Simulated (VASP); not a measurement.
# ZrS2: quasiparticle gap under strain, part 3 of 5

Wanted: the deformation potential of the gap of ZrS2, from G0W0. The cell is of the CdI2 type, one of the forms listed for this formula. The start is a cell from a database of measured crystal structures.

VASP 6.6.1, plane waves and PAW; the level of theory is named at each step.

So far, gap on the k-mesh (eV): step 4 (empty bands) 0.776.

### 5. G0W0

This step: G0W0 on PBE; plane waves and PAW (Zr_sv_GW, S_GW) (VASP 6.6.1).

One pass of GW corrects the levels to first order, with G and W from the starting orbitals.

File INCAR:

```
SYSTEM = ZrS2
PREC = Accurate
ENCUT = 370
ISMEAR = 0
SIGMA = 0.01
LREAL = .FALSE.
GGA = PE
NBANDS = 280
LASPH = .TRUE.
ALGO = EVGW0
NELMGW = 1
ENCUTGW = 150
NOMEGA = 48
PRECFOCK = Fast
NBANDSGW = 24
LWAVE = .FALSE.
LCHARG = .FALSE.
```

File POSCAR:

```
ZrS2
1.0
    3.6299990406      0.0000000000      0.0000000000
   -1.8149995203      3.1436713848      0.0000000000
    0.0000000000      0.0000000000      5.8500000000
Zr S
1 2
Direct
    0.0000000000      0.0000000000      0.0000000000
    0.6666666667      0.3333333333      0.7494213467
    0.3333333333      0.6666666667      0.2505786533
```

File KPOINTS:

```
Automatic mesh
0
Gamma
6 6 4
0 0 0
```

The projector-augmented-wave data sets are Zr_sv_GW and S_GW (PBE family, release 64).

Launch:

```console
mpirun -np 8 vasp_std
```

What it wrote:

```text
[banner, memory and clock lines left out]
running    8 mpi-ranks, on    1 nodes
 distrk:  each k-point on    8 cores,    1 groups
 distr:  one band on    1 cores,    8 groups

 POSCAR found type information on POSCAR ZrS
 POSCAR found :  2 types and       3 ions
 [... a notice as in an earlier step ...]

|                                                                             |
|           W    W    AA    RRRRR   N    N  II  N    N   GGGG   !!!           |
|           W    W   A  A   R    R  NN   N  II  NN   N  G    G  !!!           |
|           W    W  A    A  R    R  N N  N  II  N N  N  G       !!!           |
|           W WW W  AAAAAA  RRRRR   N  N N  II  N  N N  G  GGG   !            |
|           WW  WW  A    A  R   R   N   NN  II  N   NN  G    G                |
|           W    W  A    A  R    R  N    N  II  N    N   GGGG   !!!           |
|                                                                             |
|     The default for ENCUTGWSOFT is different in this version of VASP.       |
|     please manually set ENCUTGWSOFT =150 in the INCAR file.                 |
|                                                                             |

 LDA part: xc-table for (Slater+PW92), standard interpolation
 found WAVECAR, reading the header
 POSCAR, INCAR and KPOINTS ok, starting setup
 FFT: planning ... GRIDC
 FFT: planning ... GRID_SOFT
 FFT: planning ... GRID
 reading WAVECAR
 the WAVECAR file was read successfully
 initial charge from wavefunction
 available memory per node:     94.47 GB, setting MAXMEM to     96735

 The Fermi energy was updated, please check that it is located mid-gap
 values below the HOMO (VB) or above the LUMO (CB) will cause erroneous energies
 E-fermi :   5.2698

 calculate exact exchange contribution
 the WAVEDER file was read successfully
|                                                                             |
|           W    W    AA    RRRRR   N    N  II  N    N   GGGG   !!!           |
|           W    W   A  A   R    R  NN   N  II  NN   N  G    G  !!!           |
|           W    W  A    A  R    R  N N  N  II  N N  N  G       !!!           |
|           W WW W  AAAAAA  RRRRR   N  N N  II  N  N N  G  GGG   !            |
|           WW  WW  A    A  R   R   N   NN  II  N   NN  G    G                |
|           W    W  A    A  R    R  N    N  II  N    N   GGGG   !!!           |
|                                                                             |
|     Automatic setting of frequency mesh for GW failed. Frequency mesh       |
|     properly not suitable for determining QP energies. Consider             |
|     increasing number of kpoints.                                           |
|                                                                             |

energies w=
    0.000    0.000    0.737    0.000    1.471    0.000    2.199    0.000
    2.919    0.000    3.628    0.000    4.326    0.000    5.010    0.000
    5.682    0.000    6.341    0.000    6.989    0.000    7.625    0.000
    8.253    0.000    8.874    0.000    9.489    0.000   10.102    0.000
   10.713    0.000   11.326    0.000   11.944    0.000   12.570    0.000
   13.206    0.000   13.857    0.000   14.526    0.000   15.218    0.000
   15.938    0.000   16.692    0.000   17.487    0.000   18.329    0.000
   19.230    0.000   20.199    0.000   21.253    0.000   22.406    0.000
   23.681    0.000   25.104    0.000   26.710    0.000   28.546    0.000
   30.671    0.000   33.168    0.000   36.153    0.000   39.793    0.000
   44.338    0.000   50.178    0.000   57.958    0.000   68.828    0.000
   85.057    0.000  111.820    0.000  164.074    0.000  310.365    0.000
 responsefunction array rank=     304
 LDA part: xc-table for (Slater+PW92), standard interpolation

 min. memory requirement per mpi rank    412.9 MB, per node   3303.2 MB

 allocating   6 responsefunctions rank=   304
 shmem allocating  48 responsefunctions rank=   304
 response function shared by NCSHMEM nodes    1
 Doing            6  frequencies on each core in blocks of           48
NQ=   1    0.0000    0.0000    0.0000,
|.........|.........|.........|.........|.........|.........|.........|.........
 performed       1248000 updates of chi_q(r,r)
[... 28 lines left out ...]
 total number of BLAS operations      10191.88 Gflops
NQ=   9    0.1667    0.0000    0.2500,
|.........|.........|.........|.........|.........|.........|.........|.........
 performed      18721000 updates of chi_q(r,r)
 total number of BLAS operations      11711.82 Gflops
NQ=  10    0.0000    0.1667    0.2500,
|.........|.........|.........|.........|.........|.........|.........|.........
 performed      21152000 updates of chi_q(r,r)
 total number of BLAS operations      13215.15 Gflops
NQ=  11    0.3333    0.0000    0.2500,
|.........|.........|.........|.........|.........|.........|.........|.........
 performed      23610000 updates of chi_q(r,r)
 total number of BLAS operations      14735.09 Gflops
NQ=  12    0.0000    0.3333    0.2500,
|.........|.........|.........|.........|.........|.........|.........|.........
 performed      26041000 updates of chi_q(r,r)
 total number of BLAS operations      16238.41 Gflops
NQ=  13    0.5000    0.0000    0.2500,
|.........|.........|.........|.........|.........|.........|.........|.........
 performed      28499000 updates of chi_q(r,r)
 total number of BLAS operations      17758.35 Gflops
NQ=  14    0.1667    0.1667    0.2500,
|.........|.........|.........|.........|.........|.........|.........|.........
 performed      31360000 updates of chi_q(r,r)
 total number of BLAS operations      19565.96 Gflops
NQ=  15    0.3333    0.1667    0.2500,
|.........|.........|.........|.........|.........|.........|.........|.........
 performed      34221000 updates of chi_q(r,r)
 total number of BLAS operations      21309.83 Gflops
NQ=  16   -0.1667    0.5000    0.2500,
|.........|.........|.........|.........|.........|.........|.........|.........
 performed      37082000 updates of chi_q(r,r)
 total number of BLAS operations      23053.69 Gflops
NQ=  17    0.3333    0.3333    0.2500,
|.........|.........|.........|.........|.........|.........|.........|.........
 performed      38760000 updates of chi_q(r,r)
 total number of BLAS operations      24099.16 Gflops
NQ=  18    0.0000    0.0000    0.5000,
|.........|.........|.........|.........|.........|.........|.........|.........
 performed      40008000 updates of chi_q(r,r)
 total number of BLAS operations      24998.27 Gflops
NQ=  19    0.1667    0.0000    0.5000,
|.........|.........|.........|.........|.........|.........|.........|.........
 performed      42466000 updates of chi_q(r,r)
 total number of BLAS operations      26606.95 Gflops
NQ=  20    0.3333    0.0000    0.5000,
|.........|.........|.........|.........|.........|.........|.........|.........
 performed      44924000 updates of chi_q(r,r)
 total number of BLAS operations      28083.46 Gflops
NQ=  21    0.5000    0.0000    0.5000,
|.........|.........|.........|.........|.........|.........|.........|.........
 performed      46670000 updates of chi_q(r,r)
 total number of BLAS operations      29178.58 Gflops
NQ=  22    0.1667    0.1667    0.5000,
|.........|.........|.........|.........|.........|.........|.........|.........
 performed      49128000 updates of chi_q(r,r)
 total number of BLAS operations      30742.58 Gflops
NQ=  23    0.3333    0.1667    0.5000,
|.........|.........|.........|.........|.........|.........|.........|.........
 performed      51989000 updates of chi_q(r,r)
 total number of BLAS operations      32511.80 Gflops
NQ=  24    0.3333    0.3333    0.5000,
|.........|.........|.........|.........|.........|.........|.........|.........
 performed      53506000 updates of chi_q(r,r)
 total number of BLAS operations      33319.93 Gflops
 resolving degeneracies of screened two electron integrals

 calculate QP shifts <psi_nk| G(iteration)W_0 |psi_nk>: iteration 1
 entering main loop
```

The job ended after 16 min (8 MPI ranks of AMD EPYC 7R43, shared host; peak memory 3.2 GiB).

From OUTCAR (step 5):

```text
   k-points           NKPTS =     24   k-points in BZ     NKDIM =    144   number of bands    NBANDS=    280

   NELECT =      24.0000    total number of electrons

 E-fermi :   5.2698

 QP shifts <psi_nk| G(iteration)W_0 |psi_nk>: iteration 1
 for sc-GW calculations column KS-energies equals QP-energies in previous step
 and V_xc(KS)=  KS-energies - (<T + V_ion + V_H > + <T+V_H+V_ion>^1  + <V_x>^1)
 k-point   1 :       0.0000    0.0000    0.0000
  band No.  KS-energies  QP-energies   sigma(KS)   V_xc(KS)     V^pw_x(r,r')   Z            occupation Imag(sigma)
    ...
      9       2.0768       1.4930     -14.4119     -13.6130     -16.6461       0.7308       2.0000       0.3654
     10       4.7790       4.1778     -14.5221     -13.7204     -15.8926       0.7499       2.0000       0.2005
     11       4.7790       4.1778     -14.5221     -13.7204     -15.8926       0.7499       2.0000       0.2005
     12       4.8818       4.2793     -14.3270     -13.5177     -15.7301       0.7445       2.0000       0.2087
     13       6.4256       6.9963     -13.1735     -13.9351      -8.3810       0.7493       0.0000      -0.2770
     14       6.4256       6.9963     -13.1735     -13.9351      -8.3810       0.7493       0.0000      -0.2770
     15       7.0971       7.6298     -12.8046     -13.5226      -7.8774       0.7419       0.0000      -0.3254
     16       9.6952      10.3108     -13.6035     -14.4241      -9.0292       0.7501       0.0000      -0.3166
    ...

 k-point   2 :       0.1667    0.0000    0.0000
  band No.  KS-energies  QP-energies   sigma(KS)   V_xc(KS)     V^pw_x(r,r')   Z            occupation Imag(sigma)
    ...
      9       2.2323       1.6436     -14.4703     -13.6651     -16.6876       0.7311       2.0000       0.3557
     10       3.2863       2.6565     -13.8536     -13.0054     -15.5623       0.7425       2.0000       0.2715
     11       4.1610       3.5903     -14.2410     -13.4766     -15.5642       0.7468       2.0000       0.2128
     12       4.7640       4.1691     -14.3058     -13.5044     -15.7802       0.7424       2.0000       0.2149
     13       6.4182       6.9139     -12.8461     -13.5061      -8.3143       0.7510       0.0000      -0.2654
     14       7.1434       7.6885     -13.4464     -14.1782      -8.5378       0.7448       0.0000      -0.3153
     15       7.4376       7.9688     -13.0135     -13.7274      -8.0320       0.7440       0.0000      -0.3386
     16       9.4499      10.0170     -12.9872     -13.7330      -8.3817       0.7604       0.0000      -0.2973
    ...

[... 7 parts as in an earlier step ...]

[... 8 further parts left out ...]
```

This step gave:

```
quasiparticle gap on the mesh                 : 1.796 eV
smallest direct quasiparticle gap on the mesh : 2.659 eV
gap of the starting orbitals on the mesh      : 0.7759 eV
```

GW takes the gap from 0.776 to 1.796 eV. Spin-orbit coupling is left out. The value holds for 280 bands, ENCUTGW = 150 eV and this mesh, and isn't shown to be converged in them. VASP warns that the automatic setting of its frequency mesh failed and advises more k points, so the value is in doubt.

### 6. Ground state of a strained cell, scale 0.94

This step: PBE; plane waves and PAW (Zr_sv_GW, S_GW) (VASP 6.6.1).

The volume is scaled by 0.94, at the same cutoff, mesh and band count, and the chain is run again.

File INCAR:

```
SYSTEM = ZrS2
PREC = Accurate
ENCUT = 370
EDIFF = 1E-08
NELM = 100
ISMEAR = 0
SIGMA = 0.01
LREAL = .FALSE.
ALGO = Normal
GGA = PE
NBANDS = 18
LASPH = .TRUE.
LORBIT = 11
LWAVE = .TRUE.
LCHARG = .FALSE.
KPAR = 8
```

File POSCAR:

```
ZrS2
1.0
    3.5558966348      0.0000000000      0.0000000000
   -1.7779483174      3.0794968189      0.0000000000
    0.0000000000      0.0000000000      5.7305787360
Zr S
1 2
Direct
    0.0000000000      0.0000000000      0.0000000000
    0.6666666667      0.3333333333      0.7494213467
    0.3333333333      0.6666666667      0.2505786533
```

KPOINTS is that of step 5.

Launch:

```console
mpirun -np 8 vasp_std
```

What it wrote:

```text
[... set-up lines as in an earlier step ...]
 entering main loop
       N       E                     dE             d eps       ncg     rms          rms(c)
DAV:   1     0.142043159388E+03    0.14204E+03   -0.98675E+03   864   0.951E+02
DAV:   2    -0.139987633298E+02   -0.15604E+03   -0.15298E+03  1268   0.283E+02
DAV:   3    -0.257484420360E+02   -0.11750E+02   -0.11715E+02  1230   0.772E+01
DAV:   4    -0.260772861705E+02   -0.32884E+00   -0.32871E+00  1432   0.143E+01
DAV:   5    -0.260805333981E+02   -0.32472E-02   -0.32468E-02  1224   0.125E+00    0.733E+00
DAV:   6    -0.230643864664E+02    0.30161E+01   -0.93163E+00  1150   0.166E+01    0.276E+00
DAV:   7    -0.229681660078E+02    0.96220E-01   -0.92728E-01  1102   0.601E+00    0.154E+00
DAV:   8    -0.229596963085E+02    0.84697E-02   -0.12007E-01  1288   0.221E+00    0.558E-01
DAV:   9    -0.229616059658E+02   -0.19097E-02   -0.17232E-02  1160   0.913E-01    0.160E-01
DAV:  10    -0.229615899592E+02    0.16007E-04   -0.29977E-03  1376   0.357E-01    0.556E-02
DAV:  11    -0.229615823543E+02    0.76049E-05   -0.43024E-04  1224   0.132E-01    0.170E-02
DAV:  12    -0.229615825104E+02   -0.15605E-06   -0.58999E-05  1150   0.463E-02    0.520E-03
DAV:  13    -0.229615834797E+02   -0.96934E-06   -0.38766E-06  1154   0.135E-02    0.233E-03
DAV:  14    -0.229615834210E+02    0.58730E-07   -0.16956E-06  1280   0.832E-03    0.717E-04
DAV:  15    -0.229615834720E+02   -0.51041E-07   -0.27284E-07  1170   0.374E-03    0.339E-04
DAV:  16    -0.229615834903E+02   -0.18295E-07   -0.23507E-08  1002   0.112E-03    0.672E-05
DAV:  17    -0.229615834816E+02    0.86909E-08   -0.23922E-09   606   0.414E-04
   1 F= -.22961583E+02 E0= -.22961583E+02  d E =-.196567E-42
 writing wavefunctions
```

Run time: 11 s. Hardware: 8 MPI ranks; peak memory 1.2 GiB; 71 s of CPU time.

Parts of OUTCAR (step 6):

```text
   ENCUT  =  370.0 eV  27.19 Ry    5.21 a.u.   5.58  5.58  8.99*2*pi/ulx,y,z

   NELECT =      24.0000    total number of electrons

 E-fermi :   5.6353

 k-point     1 :       0.0000    0.0000    0.0000
  band No.  band energies     occupation
    ...
      8       2.5346      2.00000
      9       2.5346      2.00000
     10       5.4656      2.00000
     11       5.4656      2.00000
     12       5.5414      2.00000
     13       7.1009      0.00000
     14       7.1009      0.00000
     15       7.8243      0.00000
     16      10.6009      0.00000
     17      10.6009      0.00000
    ...

  Total        4.0935275      4.0935275      3.2831423      0.0000000      0.0000000     -0.0000000
  in kB      104.5155543    104.5155543     83.8248756      0.0000000      0.0000000     -0.0000000
  external PRESSURE =      97.6186614 kB  Pullay stress =       0.0000000 kB

 POSITION                                       TOTAL-FORCE (eV/Angst)
 -----------------------------------------------------------------------------------
      0.00000      0.00000      0.00000        -0.000000      0.000000      0.000000
      1.77795      1.02650      4.29462        -0.000000      0.000000     -0.781121
     -0.00000      2.05300      1.43596         0.000000     -0.000000      0.781121
 -----------------------------------------------------------------------------------
    total drift:                                0.000000     -0.000000     -0.000000

  FREE ENERGIE OF THE ION-ELECTRON SYSTEM (eV)
  ---------------------------------------------------
  free  energy   TOTEN  =       -22.9615834816 eV

  energy  without entropy=      -22.9615834816  energy(sigma->0) =      -22.96158348

[... 2 parts as in an earlier step ...]

[... 14 further parts left out ...]
```

Numbers from this step:

```
free energy (TOTEN)            : -22.96 eV
Fermi energy                   : 5.635 eV
pressure                       : 9.762 GPa
gap on the k-mesh              : 0.7066 eV
least direct gap on the k-mesh : 1.523 eV
```

The run ends at a pressure of 9.76 GPa, with forces up to 0.78 eV/Å.

### 7. Empty bands, scale 0.94

The empty bands are made again, for the run that follows.

File INCAR:

```
SYSTEM = ZrS2
PREC = Accurate
ENCUT = 370
ISMEAR = 0
SIGMA = 0.01
LREAL = .FALSE.
GGA = PE
NBANDS = 280
LASPH = .TRUE.
ALGO = Exact
NELM = 1
LWAVE = .TRUE.
LCHARG = .FALSE.
LOPTICS = .TRUE.
NEDOS = 1000
CSHIFT = 0.1
```

POSCAR is that of step 6.

KPOINTS is that of step 6.

Launch:

```console
mpirun -np 8 vasp_std
```

What it wrote:

```text
[... set-up lines as in an earlier step ...]
 entering main loop
       N       E                     dE             d eps       ncg     rms          rms(c)
DIA:   1    -0.229615834867E+02   -0.22962E+02    0.00000E+00     0   0.000E+00
   1 F= -.22961583E+02 E0= -.22961583E+02  d E =-.180822E-11
 writing wavefunctions
 optical routines
 imaginary and real dielectric function
 recalculating local potential from charge density
 direction            1
 direction            2
 direction            3
```

The job ended after 22 s (8 MPI ranks; peak memory 1.4 GiB).

Parts of OUTCAR (step 7):

```text
  Total        4.0934307      4.0934307      3.2826894      0.0000000      0.0000000      0.0000000
  in kB      104.5130810    104.5130810     83.8133119      0.0000000      0.0000000      0.0000000
  external PRESSURE =      97.6131579 kB  Pullay stress =       0.0000000 kB

 POSITION                                       TOTAL-FORCE (eV/Angst)
 -----------------------------------------------------------------------------------
      0.00000      0.00000      0.00000         0.000000      0.000000      0.000000
      1.77795      1.02650      4.29462        -0.000000      0.000000     -0.781159
     -0.00000      2.05300      1.43596         0.000000     -0.000000      0.781159
 -----------------------------------------------------------------------------------
    total drift:                                0.000000     -0.000000     -0.000000

  FREE ENERGIE OF THE ION-ELECTRON SYSTEM (eV)
  ---------------------------------------------------
  free  energy   TOTEN  =       -22.9615834867 eV

  energy  without entropy=      -22.9615834867  energy(sigma->0) =      -22.96158349

[... 2 parts as in an earlier step ...]

[... 1 further part left out ...]
[key lines of the parts left out:]
E-fermi :   5.5825
```

### Rerun on a finer frequency grid

The log of the run of step 5 holds a warning that should have been acted on:

```text
 -----------------------------------------------------------------------------
|                                                                             |
|           W    W    AA    RRRRR   N    N  II  N    N   GGGG   !!!           |
|           W    W   A  A   R    R  NN   N  II  NN   N  G    G  !!!           |
|           W    W  A    A  R    R  N N  N  II  N N  N  G       !!!           |
|           W WW W  AAAAAA  RRRRR   N  N N  II  N  N N  G  GGG   !            |
|           WW  WW  A    A  R   R   N   NN  II  N   NN  G    G                |
|           W    W  A    A  R    R  N    N  II  N    N   GGGG   !!!           |
|                                                                             |
|     Automatic setting of frequency mesh for GW failed. Frequency mesh       |
|     properly not suitable for determining QP energies. Consider             |
|     increasing number of kpoints.                                           |
|                                                                             |
 -----------------------------------------------------------------------------
```

The input set NOMEGA = 48 and nothing else about the grid, which reaches 310 eV with a spacing of 0.61 eV near 10 eV. Its first step, 0.74 eV, is too large beside a starting gap of 0.78 eV. The warning suggests more k points, but the grid itself can be refined on the same mesh. Unless CSHIFT is set, fewer frequencies also mean a wider broadening of the response, and a wide broadening shifts the quasiparticle levels.

The cure is more frequencies, with the end of the grid's dense part (OMEGAMAX) set by hand. CSHIFT is fixed as well, or the broadening would change with every grid. After a fresh ground state and empty bands, the GW step runs with these changes:

```diff
-NOMEGA = 48
+NOMEGA = 384
+MAXMEM = 1400
+OMEGAMAX = 30
+CSHIFT = 0.2
```

MAXMEM only caps each rank's memory. The series that tests it:

| run | NOMEGA | OMEGAMAX (eV) | CSHIFT (eV) | spacing near 10 eV (eV) | grid warning | gap (eV) | wall time |
| --- | --- | --- | --- | --- | --- | --- | --- |
| first run | 48 | default | default | 0.61 | yes | 1.796 | 16 min |
| the same again | 48 | default | default | 0.61 | yes | 1.796 | 9.3 min |
| test | 192 | 30 | 0.4 | 0.30 | no | 1.659 | 9.8 min |
| test | 192 | 30 | 0.2 | 0.30 | no | 1.633 | 10 min |
| rerun | 384 | 30 | 0.2 | 0.15 | no | 1.635 | 12 min |

Doubling the grid from 192 to 384 points moves the gap by 2 meV, and the warning is gone. Halving the broadening from 0.4 to 0.2 eV moves it by 27 meV. So the frequency integration is now good to about 0.03 eV. Differences are taken before rounding. The first run was on 8 MPI ranks of AMD EPYC 7R43 (Zen 3), shared host. The new runs used another build of VASP 6.6.1, on 14 MPI ranks of AMD EPYC (Zen 4) in a virtual machine, shared host.

The quasiparticle gap on this mesh is 1.63 eV, not 1.80 eV: the first grid put it 0.16 eV (10 %) too high. The GW correction to the starting gap is +0.86 eV in place of +1.02 eV. The smallest direct gap goes from 2.66 to 2.48 eV. Any other number above that rests on the quasiparticle levels is still that of the coarse grid. Convergence in the bands, the response cutoff and the k mesh is a separate matter, which this test doesn't settle.

(Continued in part 4 of 5.)

[Lines on the potential files, build, host, timing and source positions are cut from VASP's logs without a mark.]

[Logs are printed without paths, hosts, clocks, repeated set-up lines and the standing remarks that a program may print on its own settings, such as how far it seeks lower states.]

[Hosts, paths, dates, database ids (printed as entryN), source tags and the programs' standing remarks are cut or masked in the printed files.]

[Pressures printed for these runs are not shown converged in the cutoff: they can be off by several GPa and have the wrong sign.]

[In band tables of VASP the shares of atoms and orbitals are scaled to a sum of 1 inside the atoms' spheres.]
